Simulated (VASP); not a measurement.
Wanted: the native input for a VASP 6.6.1 run.

| Item | Value |
| --- | --- |
| Task | G0W0 quasiparticle levels |
| Functional | PBE |
| Potentials or basis | VASP PAW PBE potentials, release 64 (Ba_sv_GW, Zr_sv_GW, O_GW) |
| Cutoff | 500 eV |
| k mesh | 4 × 4 × 4 |
| Occupations | gaussian, width 0.01 eV |
| Spin | no spin polarisation |
| GW scheme | G0W0 |
| GW iterations | 1 |
| Cutoff of the response function | 150 |
| Frequency points | 50 |
| Empty bands | 307 |
| Further INCAR settings | ALGO = EVGW0; EDIFF = 1e-08; NBANDS = 327 |

The system is BaZrO3.

```
Ba Zr O
1.0
     4.19134    0.00000    0.00000
     0.00000    4.19134    0.00000
     0.00000    0.00000    4.19134
Ba Zr O
1 1 3
Direct
  0.00000 0.00000 0.00000
  0.50000 0.50000 0.50000
  0.50000 0.50000 0.00000
  0.50000 0.00000 0.50000
  0.00000 0.50000 0.50000
```

One way to write it, as run:

POSCAR

```
BaZrO3
1.0
    4.1913400000      0.0000000000      0.0000000000
    0.0000000000      4.1913400000      0.0000000000
    0.0000000000      0.0000000000      4.1913400000
Ba Zr O
1 1 3
Direct
    0.0000000000      0.0000000000      0.0000000000
    0.5000000000      0.5000000000      0.5000000000
    0.5000000000      0.5000000000      0.0000000000
    0.5000000000      0.0000000000      0.5000000000
    0.0000000000      0.5000000000      0.5000000000
```

INCAR.step1

```
PREC     = Accurate       # precision mode
ENCUT    = 500            # plane-wave cutoff, eV
EDIFF    = 1E-8           # SCF threshold, eV
ISMEAR   = 0              # smearing method
SIGMA    = 0.01           # smearing width, eV
LREAL    = False          # projectors in reciprocal space
LASPH    = True           # aspherical terms in the spheres
NELM     = 60             # most SCF steps
ALGO     = Normal         # electronic algorithm
LWAVE    = True           # write WAVECAR
LCHARG   = False          # write CHGCAR
GGA      = PE             # functional
KPAR     = 4
```

INCAR.step2

```
PREC     = Accurate       # precision mode
ENCUT    = 500            # plane-wave cutoff, eV
EDIFF    = 1E-8           # SCF threshold, eV
ISMEAR   = 0              # smearing method
SIGMA    = 0.01           # smearing width, eV
LREAL    = False          # projectors in reciprocal space
LASPH    = True           # aspherical terms in the spheres
NELM     = 1              # most SCF steps
ALGO     = Exact          # electronic algorithm
LWAVE    = True           # write WAVECAR
LCHARG   = False          # write CHGCAR
GGA      = PE             # functional
NBANDS   = 327            # bands
LOPTICS  = True           # frequency-dependent dielectric function
ISTART   = 1            
KPAR     = 4
```

INCAR.step3

```
PREC     = Accurate       # precision mode
ENCUT    = 500            # plane-wave cutoff, eV
EDIFF    = 1E-8           # SCF threshold, eV
ISMEAR   = 0              # smearing method
SIGMA    = 0.01           # smearing width, eV
LREAL    = False          # projectors in reciprocal space
LASPH    = True           # aspherical terms in the spheres
ALGO     = EVGW0          # electronic algorithm
LWAVE    = False          # write WAVECAR
LCHARG   = False          # write CHGCAR
GGA      = PE             # functional
NELMGW   = 1            
NBANDS   = 327            # bands
ENCUTGW  = 150            # cutoff of the response function
NOMEGA   = 50             # frequency points
PRECFOCK = Fast         
ISTART   = 1            
NBANDSGW = 28           
KPAR     = 4
```

KPOINTS

```
regular mesh
0
Gamma
  4 4 4
```

Potentials or basis: VASP PAW PBE potentials, release 64 (Ba_sv_GW, Zr_sv_GW, O_GW).

The run is started by

```sh
$ cat potpaw_PBE.64/Ba_sv_GW/POTCAR potpaw_PBE.64/Zr_sv_GW/POTCAR potpaw_PBE.64/O_GW/POTCAR > POTCAR
$ cp INCAR.step1 INCAR
$ mpirun -np 4 vasp_std > vasp.out
$ cp INCAR.step2 INCAR
$ mpirun -np 4 vasp_std > vasp.out
$ cp INCAR.step3 INCAR
$ mpirun -np 4 vasp_std > vasp.out
```

Results of the run:

| Property | Result |
| --- | --- |
| Band gap on the k mesh, mean-field level | 3.23 eV, indirect (least direct gap 3.43 eV) |
| Quasiparticle gap | 4.68 eV |
| Least direct quasiparticle gap | 4.91 eV |

Caveat: screening cutoff and mesh are small and nothing is extrapolated, so the quasiparticle values aren't converged; spin-orbit coupling is left out, which moves the levels of the heavy elements.

Run time: 7.7 min on 4 MPI ranks on Intel(R) Xeon(R) Platinum 8559C (Emerald Rapids), with other jobs on the host, peak memory 1 GiB a rank.

A closer look at the VASP input:

A setting needs another look in the VASP run above. The frequency grid, with NOMEGA = 50 and OMEGAMAX left to VASP, is too coarse. By default VASP stretches the grid to reach the deepest valence level, and Zr_sv_GW holds deep semicore states, so few points are left for the transitions near the gap.

So the calculation was run again with these lines in the INCAR, all else as before:

```
NOMEGA = 96
OMEGAMAX = 30
```

A third run, with NOMEGA = 192, tests whether that is enough.

|  | first run | second run | third run |
| --- | --- | --- | --- |
| quasiparticle gap (eV) | 4.68 | 4.62 | 4.61 |
| least direct quasiparticle gap (eV) | 4.91 | 4.85 | 4.84 |

The coarse grid made the gap 0.06 eV wider than the second run's. Refining further moves it by only 0.01 eV, so about 4.61 eV is the value to keep from these settings. The k mesh, the bands and the response cutoff are unchanged, so this says nothing about their convergence.

All runs used VASP 6.6.1, the later ones in a build with local bug fixes that don't change this comparison. The second took 63 min on one core of an Intel Xeon Platinum 8375C, on a shared host.
